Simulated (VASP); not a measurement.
## CaS (Oldhamite): a GW gap and what it depends on

How far does the GW correction to the gap of CaS (Oldhamite) depend on the settings? The starting structure is a measured crystal structure from the Crystallography Open Database. Cell and atoms stay as given.

Calculated with VASP 6.6.1; GW on LDA orbitals, with plane waves and PAW data sets made for GW.

**1. Starting point**

Symmetry: Fm-3m, No. 225, cubic system. The conventional cell has a = 5.690 Å, b = 5.690 Å, c = 5.690 Å, α = 90.00°, β = 90.00°, γ = 90.00°. Nearest to Ca lie 6 S at 2.85 Å. Nearest to S lie 6 Ca at 2.85 Å. Farther neighbours and most contacts between anions are not listed.

As a file:

```
Ca S
1.0
     0.00000    2.84515    2.84515
     2.84515    0.00000    2.84515
     2.84515    2.84515    0.00000
Ca S
1 1
Direct
  0.00000 0.00000 0.00000
  0.50000 0.50000 0.50000
```

**2. G0W0 (response cutoff 100 eV, 4×4×4 mesh)**

It reads the orbitals and their derivatives (WAVECAR and WAVEDER) of a run with the empty bands, which follows a ground-state run; neither is shown.

INCAR

```
SYSTEM = CaS
PREC = Accurate
ENCUT = 300
ISMEAR = 0
SIGMA = 0.01
LREAL = .FALSE.
GGA = CA
NBANDS = 108
ALGO = EVGW0
NELMGW = 1
ENCUTGW = 100
NOMEGA = 40
PRECFOCK = Fast
NBANDSGW = 16
LWAVE = .FALSE.
LCHARG = .FALSE.
```

POSCAR

```
CaS
1.0
    0.0000000000      2.8451500000      2.8451500000
    2.8451500000      0.0000000000      2.8451500000
    2.8451500000      2.8451500000      0.0000000000
Ca S
1 1
Direct
    0.0000000000      0.0000000000      0.0000000000
    0.5000000000      0.5000000000      0.5000000000
```

KPOINTS

```
Automatic mesh
0
Gamma
4 4 4
0 0 0
```

Potentials, in the order of the species: Ca_sv_GW and S_GW (LDA family, release 64).

Started as:

```
$ mpirun -np 4 vasp_std
```

The program printed:

```text
[banner, memory and clock lines left out]
running    4 mpi-ranks, on    1 nodes
 distrk:  each k-point on    4 cores,    1 groups
 distr:  one band on    1 cores,    4 groups

 POSCAR found type information on POSCAR CaS
 POSCAR found :  2 types and       2 ions
|                                                                             |
|           W    W    AA    RRRRR   N    N  II  N    N   GGGG   !!!           |
|           W    W   A  A   R    R  NN   N  II  NN   N  G    G  !!!           |
|           W    W  A    A  R    R  N N  N  II  N N  N  G       !!!           |
|           W WW W  AAAAAA  RRRRR   N  N N  II  N  N N  G  GGG   !            |
|           WW  WW  A    A  R   R   N   NN  II  N   NN  G    G                |
|           W    W  A    A  R    R  N    N  II  N    N   GGGG   !!!           |
|                                                                             |
|     The default for ENCUTGWSOFT is different in this version of VASP.       |
|     please manually set ENCUTGWSOFT =100 in the INCAR file.                 |
|                                                                             |

 LDA part: xc-table for (Slater(with rela. corr.)+CA(PZ))
 , standard interpolation
 found WAVECAR, reading the header
 POSCAR, INCAR and KPOINTS ok, starting setup
 FFT: planning ... GRIDC
 FFT: planning ... GRID_SOFT
 FFT: planning ... GRID
 reading WAVECAR
 the WAVECAR file was read successfully
 initial charge from wavefunction
 available memory per node:    114.21 GB, setting MAXMEM to    116949

 The Fermi energy was updated, please check that it is located mid-gap
 values below the HOMO (VB) or above the LUMO (CB) will cause erroneous energies
 E-fermi :   4.9797

 calculate exact exchange contribution
 the WAVEDER file was read successfully
energies w=
    0.000    0.000    0.933    0.000    1.860    0.000    2.776    0.000
    3.678    0.000    4.562    0.000    5.427    0.000    6.272    0.000
    7.098    0.000    7.908    0.000    8.704    0.000    9.488    0.000
   10.266    0.000   11.040    0.000   11.815    0.000   12.597    0.000
   13.390    0.000   14.201    0.000   15.036    0.000   15.904    0.000
   16.812    0.000   17.772    0.000   18.798    0.000   19.902    0.000
   21.106    0.000   22.431    0.000   23.911    0.000   25.586    0.000
   27.508    0.000   29.752    0.000   32.421    0.000   35.665    0.000
   39.709    0.000   44.907    0.000   51.845    0.000   61.580    0.000
   76.209    0.000  100.586    0.000  149.055    0.000  290.898    0.000
 responsefunction array rank=     116
 LDA part: xc-table for (Slater(with rela. corr.)+CA(PZ))
 , standard interpolation

 min. memory requirement per mpi rank     82.1 MB, per node    328.6 MB

 allocating  10 responsefunctions rank=   116
 shmem allocating  40 responsefunctions rank=   116
 response function shared by NCSHMEM nodes    1
 Doing           10  frequencies on each core in blocks of           40
NQ=   1    0.0000    0.0000    0.0000,
|.........|.........|.........|.........|.........|.........|.........|.........
 performed        130000 updates of chi_q(r,r)
 total number of BLAS operations         13.28 Gflops
NQ=   2    0.2500    0.0000    0.0000,
|.........|.........|.........|.........|.........|.........|.........|.........
 performed        384000 updates of chi_q(r,r)
 total number of BLAS operations         35.30 Gflops
NQ=   3    0.5000    0.0000    0.0000,
|.........|.........|.........|.........|.........|.........|.........|.........
 performed        576000 updates of chi_q(r,r)
 total number of BLAS operations         53.24 Gflops
NQ=   4    0.2500    0.2500    0.0000,
|.........|.........|.........|.........|.........|.........|.........|.........
 performed        806000 updates of chi_q(r,r)
 total number of BLAS operations         72.03 Gflops
NQ=   5    0.5000    0.2500    0.0000,
|.........|.........|.........|.........|.........|.........|.........|.........
 performed       1115000 updates of chi_q(r,r)
 total number of BLAS operations         98.84 Gflops
NQ=   6   -0.2500    0.2500    0.0000,
|.........|.........|.........|.........|.........|.........|.........|.........
 performed       1390000 updates of chi_q(r,r)
 total number of BLAS operations        124.04 Gflops
NQ=   7    0.5000    0.5000    0.0000,
|.........|.........|.........|.........|.........|.........|.........|.........
 performed       1568000 updates of chi_q(r,r)
 total number of BLAS operations        140.69 Gflops
NQ=   8   -0.2500    0.5000    0.2500,
|.........|.........|.........|.........|.........|.........|.........|.........
 performed       1801000 updates of chi_q(r,r)
 total number of BLAS operations        162.50 Gflops
 resolving degeneracies of screened two electron integrals

 calculate QP shifts <psi_nk| G(iteration)W_0 |psi_nk>: iteration 1
 entering main loop
```

Elapsed: 9.6 s, on 4 MPI ranks of Intel Xeon 6975P-C (Granite Rapids), shared host; peak memory 0.56 GiB.

The logs omit lines about the potential files and the build; timing stands in the text.

Parts of OUTCAR (step 2):

```text
ion  position               nearest neighbor table
   1  0.000  0.000  0.000-   2 2.85   2 2.85   2 2.85   2 2.85   2 2.85   2 2.85
   2  0.500  0.500  0.500-   1 2.85   1 2.85   1 2.85   1 2.85   1 2.85   1 2.85

  LATTYP: Found a face centered cubic cell.
 ALAT       =     5.6903000000

 Subroutine GETGRP returns: Found 48 space group operations
 (whereof 48 operations were pure point group operations)

The static configuration has the point symmetry O_h .

 Found      8 irreducible k-points:

   k-points           NKPTS =      8   k-points in BZ     NKDIM =     64   number of bands    NBANDS=    108

   dimension x,y,z NGX =    24 NGY =   24 NGZ =   24
   dimension x,y,z NGXF=    48 NGYF=   48 NGZF=   48

   ENCUT  =  300.0 eV  22.05 Ry    4.70 a.u.   5.68  5.68  5.68*2*pi/ulx,y,z

   NELECT =      16.0000    total number of electrons

  energy-cutoff  :      300.00
  volume of cell :       46.06
      direct lattice vectors                 reciprocal lattice vectors
     0.000000000  2.845150000  2.845150000    -0.175737659  0.175737659  0.175737659
     2.845150000  0.000000000  2.845150000     0.175737659 -0.175737659  0.175737659
     2.845150000  2.845150000  0.000000000     0.175737659  0.175737659 -0.175737659

 k-points in reciprocal lattice and weights: Automatic mesh
   0.00000000  0.00000000  0.00000000       0.016
   0.25000000  0.00000000  0.00000000       0.125
   0.50000000  0.00000000  0.00000000       0.062
   0.25000000  0.25000000  0.00000000       0.094
   0.50000000  0.25000000  0.00000000       0.375
  -0.25000000  0.25000000  0.00000000       0.188
   0.50000000  0.50000000  0.00000000       0.047
  -0.25000000  0.50000000  0.25000000       0.094

 E-fermi :   4.9797

 QP shifts <psi_nk| G(iteration)W_0 |psi_nk>: iteration 1
 for sc-GW calculations column KS-energies equals QP-energies in previous step
 and V_xc(KS)=  KS-energies - (<T + V_ion + V_H > + <T+V_H+V_ion>^1  + <V_x>^1)
 k-point   1 :       0.0000    0.0000    0.0000
  band No.  KS-energies  QP-energies   sigma(KS)   V_xc(KS)     V^pw_x(r,r')   Z            occupation Imag(sigma)
    ...
      5      -7.3821      -8.1444     -14.2511     -13.1382     -20.9930       0.6850       2.0000       1.5171
      6       3.9125       3.2196     -14.1728     -13.2649     -16.0702       0.7633       2.0000       0.2061
      7       3.9125       3.2196     -14.1728     -13.2649     -16.0702       0.7633       2.0000       0.2061
      8       3.9125       3.2196     -14.1728     -13.2649     -16.0702       0.7633       2.0000       0.2061
      9       7.8127       8.5919      -8.9145      -9.8943      -5.0355       0.7952       0.0000      -0.2120
     10       7.8676       9.5491     -10.1672     -12.3287      -5.8465       0.7780       0.0000      -0.2503
     11       7.8676       9.5491     -10.1672     -12.3287      -5.8465       0.7780       0.0000      -0.2503
     12       7.8676       9.5491     -10.1672     -12.3287      -5.8465       0.7780       0.0000      -0.2503
    ...

 k-point   2 :       0.2500    0.0000    0.0000
  band No.  KS-energies  QP-energies   sigma(KS)   V_xc(KS)     V^pw_x(r,r')   Z            occupation Imag(sigma)
    ...
      5      -6.9879      -7.7453     -14.6202     -13.5206     -21.2015       0.6889       2.0000       1.4208
      6       2.0231       1.2445     -12.9146     -11.8775     -15.1107       0.7508       2.0000       0.2711
      7       3.2171       2.5775     -13.7701     -12.9245     -15.7294       0.7564       2.0000       0.2242
      8       3.2171       2.5775     -13.7701     -12.9245     -15.7294       0.7564       2.0000       0.2242
      9       7.9842       9.2978      -9.4885     -11.1643      -5.3525       0.7838       0.0000      -0.2419
     10       8.6841      10.5334     -10.6806     -13.0830      -6.0993       0.7698       0.0000      -0.2826
     11       8.6841      10.5334     -10.6806     -13.0830      -6.0993       0.7698       0.0000      -0.2826
     12       9.9537      11.9433     -12.0799     -14.6882      -7.5873       0.7628       0.0000      -0.2826
    ...

 k-point   3 :       0.5000    0.0000    0.0000
  band No.  KS-energies  QP-energies   sigma(KS)   V_xc(KS)     V^pw_x(r,r')   Z            occupation Imag(sigma)
    ...
      5      -6.5418      -7.2896     -15.0557     -13.9875     -21.4753       0.7000       2.0000       1.3198
      6       0.7263      -0.1605     -12.3879     -11.1931     -15.0487       0.7423       2.0000       0.3691
      7       2.7159       2.0669     -13.5978     -12.7332     -15.7066       0.7507       2.0000       0.2480
      8       2.7159       2.0669     -13.5978     -12.7332     -15.7066       0.7507       2.0000       0.2480
      9       8.9200       9.6130      -8.2288      -9.1000      -4.4223       0.7955       0.0000      -0.2332
     10       9.7943      11.8315     -11.6433     -14.3565      -6.6459       0.7509       0.0000      -0.3520
     11       9.9234      12.2147     -11.9166     -14.9789      -6.7267       0.7482       0.0000      -0.3669
     12       9.9234      12.2147     -11.9166     -14.9789      -6.7267       0.7482       0.0000      -0.3669
    ...

 k-point   4 :       0.2500    0.2500    0.0000
  band No.  KS-energies  QP-energies   sigma(KS)   V_xc(KS)     V^pw_x(r,r')   Z            occupation Imag(sigma)
    ...
      5      -6.9583      -7.7042     -14.6099     -13.5277     -21.1997       0.6893       2.0000       1.4175
      6       1.8876       1.1113     -13.0393     -12.0006     -15.3622       0.7474       2.0000       0.2870
      7       3.3602       2.6381     -13.8354     -12.8865     -15.8233       0.7609       2.0000       0.2194
      8       3.3602       2.6381     -13.8354     -12.8865     -15.8233       0.7609       2.0000       0.2194
      9       6.8010       8.1567      -9.3170     -11.0325      -5.3542       0.7902       0.0000      -0.2197
     10       8.8905      10.2360     -10.1781     -11.8965      -5.9830       0.7830       0.0000      -0.2395
     11       8.9091      10.9723     -11.7400     -14.4053      -7.4057       0.7741       0.0000      -0.2458
     12       9.6277      11.7030     -11.5229     -14.2737      -6.6249       0.7544       0.0000      -0.3317
    ...

[... 4 further parts left out ...]
```

G0W0 (response cutoff 100 eV, 4×4×4 mesh): the quasiparticle gap on this mesh is 4.026 eV, +1.892 eV from the LDA gap on the same points, with 108 bands.

**3. G0W0 (response cutoff 160 eV, 4×4×4 mesh)**

It reads the orbitals and their derivatives (WAVECAR and WAVEDER) of a run with the empty bands, which follows a ground-state run; neither is shown.

INCAR: that of step 2 with these lines changed.

```diff
@@ -7,6 +7,6 @@
 GGA = CA
-NBANDS = 108
+NBANDS = 212
 ALGO = EVGW0
 NELMGW = 1
-ENCUTGW = 100
+ENCUTGW = 160
 NOMEGA = 40
```

POSCAR is that of step 2.

KPOINTS is that of step 2.

Started as:

```
$ mpirun -np 4 vasp_std
```

The program printed:

```text
[banner, memory and clock lines left out]
running    4 mpi-ranks, on    1 nodes
[...]
|                                                                             |
|           W    W    AA    RRRRR   N    N  II  N    N   GGGG   !!!           |
|           W    W   A  A   R    R  NN   N  II  NN   N  G    G  !!!           |
|           W    W  A    A  R    R  N N  N  II  N N  N  G       !!!           |
|           W WW W  AAAAAA  RRRRR   N  N N  II  N  N N  G  GGG   !            |
|           WW  WW  A    A  R   R   N   NN  II  N   NN  G    G                |
|           W    W  A    A  R    R  N    N  II  N    N   GGGG   !!!           |
|                                                                             |
|     The default for ENCUTGWSOFT is different in this version of VASP.       |
|     please manually set ENCUTGWSOFT =160 in the INCAR file.                 |
|                                                                             |

 LDA part: xc-table for (Slater(with rela. corr.)+CA(PZ))
[...]
total number of BLAS operations        375.49 Gflops
NQ=   4    0.2500    0.2500    0.0000,
|.........|.........|.........|.........|.........|.........|.........|.........
 performed       1614000 updates of chi_q(r,r)
 total number of BLAS operations        550.34 Gflops
NQ=   5    0.5000    0.2500    0.0000,
|.........|.........|.........|.........|.........|.........|.........|.........
 performed       2229000 updates of chi_q(r,r)
 total number of BLAS operations        776.00 Gflops
NQ=   6   -0.2500    0.2500    0.0000,
|.........|.........|.........|.........|.........|.........|.........|.........
 performed       2777000 updates of chi_q(r,r)
 total number of BLAS operations        969.36 Gflops
NQ=   7    0.5000    0.5000    0.0000,
|.........|.........|.........|.........|.........|.........|.........|.........
 performed       3135000 updates of chi_q(r,r)
 total number of BLAS operations       1110.57 Gflops
NQ=   8   -0.2500    0.5000    0.2500,
|.........|.........|.........|.........|.........|.........|.........|.........
 performed       3601000 updates of chi_q(r,r)
 total number of BLAS operations       1272.10 Gflops
 resolving degeneracies of screened two electron integrals

 calculate QP shifts <psi_nk| G(iteration)W_0 |psi_nk>: iteration 1
 entering main loop
[key lines of the parts left out:]
E-fermi :   4.9797
```

Run time: 22 s. Hardware: 4 MPI ranks; peak memory 0.81 GiB.

Parts of OUTCAR (step 3):

```text
 QP shifts <psi_nk| G(iteration)W_0 |psi_nk>: iteration 1
 for sc-GW calculations column KS-energies equals QP-energies in previous step
 and V_xc(KS)=  KS-energies - (<T + V_ion + V_H > + <T+V_H+V_ion>^1  + <V_x>^1)
 k-point   1 :       0.0000    0.0000    0.0000
  band No.  KS-energies  QP-energies   sigma(KS)   V_xc(KS)     V^pw_x(r,r')   Z            occupation Imag(sigma)
    ...
      5      -7.3821      -8.3525     -14.5572     -13.1382     -20.9930       0.6838       2.0000       1.5108
      6       3.9125       2.9920     -14.4745     -13.2649     -16.0702       0.7610       2.0000       0.2083
      7       3.9125       2.9920     -14.4745     -13.2649     -16.0702       0.7610       2.0000       0.2083
      8       3.9125       2.9920     -14.4745     -13.2649     -16.0702       0.7610       2.0000       0.2083
      9       7.8127       8.4800      -9.0538      -9.8943      -5.0355       0.7939       0.0000      -0.2073
     10       7.8676       9.4447     -10.2995     -12.3287      -5.8465       0.7772       0.0000      -0.2511
     11       7.8676       9.4447     -10.2995     -12.3287      -5.8465       0.7772       0.0000      -0.2511
     12       7.8676       9.4447     -10.2995     -12.3287      -5.8465       0.7772       0.0000      -0.2511
    ...

[... 1 part as in an earlier step ...]

[... 2 further parts left out ...]
[key lines of the parts left out:]
E-fermi :   4.9797
```

G0W0 (response cutoff 160 eV, 4×4×4 mesh): the quasiparticle gap on this mesh is 4.174 eV, +2.040 eV from the LDA gap on the same points, with 212 bands.

**Correction: the frequency grid was too coarse**

The frequency grid of the run of step 3 drew no warning, which doesn't mean that it is fine enough. With NOMEGA = 40 and the range left to VASP, the grid reaches 286 eV, and near 10 eV its points lie 0.78 eV apart. A coarse grid also brings a wide broadening, because the default CSHIFT goes as OMEGAMAX/NOMEGA, and that shifts the quasiparticle levels.

The cure is more frequencies, with the end of the grid's dense part (OMEGAMAX) set by hand. CSHIFT is fixed as well, or the broadening would change with every grid. After a fresh ground state and empty bands, the GW step runs with these changes:

```diff
-NOMEGA = 40
+NOMEGA = 384
+MAXMEM = 1400
+OMEGAMAX = 30
+CSHIFT = 0.2
```

MAXMEM only caps each rank's memory. Started by `mpirun -np 4 vasp_std`, it gives these band edges in OUTCAR:

```text
 k-point   1 :       0.0000    0.0000    0.0000
  band No.  KS-energies  QP-energies   sigma(KS)   V_xc(KS)     V^pw_x(r,r')   Z            occupation Imag(sigma)
    ...
      8       3.9125       3.0397     -14.4177     -13.2649     -16.0702       0.7571       2.0000       0.0290
    ...
 k-point   7 :       0.5000    0.5000    0.0000
  band No.  KS-energies  QP-energies   sigma(KS)   V_xc(KS)     V^pw_x(r,r')   Z            occupation Imag(sigma)
    ...
      9       6.0470       7.1064      -9.1337     -10.4708      -5.2320       0.7923       0.0000      -0.0426
```

The series that tests it:

| run | NOMEGA | OMEGAMAX (eV) | CSHIFT (eV) | spacing near 10 eV (eV) | gap (eV) | wall time |
| --- | --- | --- | --- | --- | --- | --- |
| first run | 40 | default | default | 0.78 | 4.174 | 22 s |
| the same again | 40 | default | default | 0.78 | 4.174 | 47 s |
| test | 192 | 30 | 0.4 | 0.30 | 4.080 | 60 s |
| test | 192 | 30 | 0.2 | 0.30 | 4.071 | 62 s |
| rerun | 384 | 30 | 0.2 | 0.15 | 4.067 | 94 s |

Doubling the grid from 192 to 384 points moves the gap by 4 meV. Halving the broadening from 0.4 to 0.2 eV moves it by 9 meV. The rerun is thus converged in the frequency integration to about 0.02 eV. The first run was on 4 MPI ranks of Intel Xeon 6975P-C (Granite Rapids), shared host. The new runs used another build of VASP 6.6.1, on 4 MPI ranks of AMD EPYC (Zen 3) in a virtual machine, shared host.

Each of these GW runs was repeated in this way:

| run | first gap (eV) | rerun (eV) | change (eV) | direct gap (eV) | NOMEGA | last doubling (eV) | wall time, on various hosts |
| --- | --- | --- | --- | --- | --- | --- | --- |
| G0W0 on LDA, 108 bands, ENCUTGW 100 eV (step 2) | 4.026 | 3.926 | -0.100 | 4.942 → 4.840 | 40 → 384 | -0.006 | 9.6 s (4 ranks) → 20 s (4 ranks) |
| G0W0 on LDA, 212 bands, ENCUTGW 160 eV (step 3) | 4.174 | 4.067 | -0.107 | 5.065 → 4.955 | 40 → 384 | -0.004 | 22 s (4 ranks) → 94 s (4 ranks) |

The coarse grids put every gap too high, by 0.10 to 0.11 eV. The reruns' values replace them. Differences between these gaps change by up to 0.007 eV. Any other number above that rests on the quasiparticle levels is still that of the coarse grid. Convergence in the bands, the response cutoff and the k mesh is a separate matter, which this test doesn't settle.

(Continued in part 2 of 2.)

[Lines on the potential files, build, host, timing and source positions are cut from VASP's logs without a mark.]

[Logs are printed without paths, hosts, clocks, repeated set-up lines and the standing remarks that a program may print on its own settings, such as how far it seeks lower states.]

[Hosts, paths, dates, database ids (printed as entryN), source tags and the programs' standing remarks are cut or masked in the printed files.]
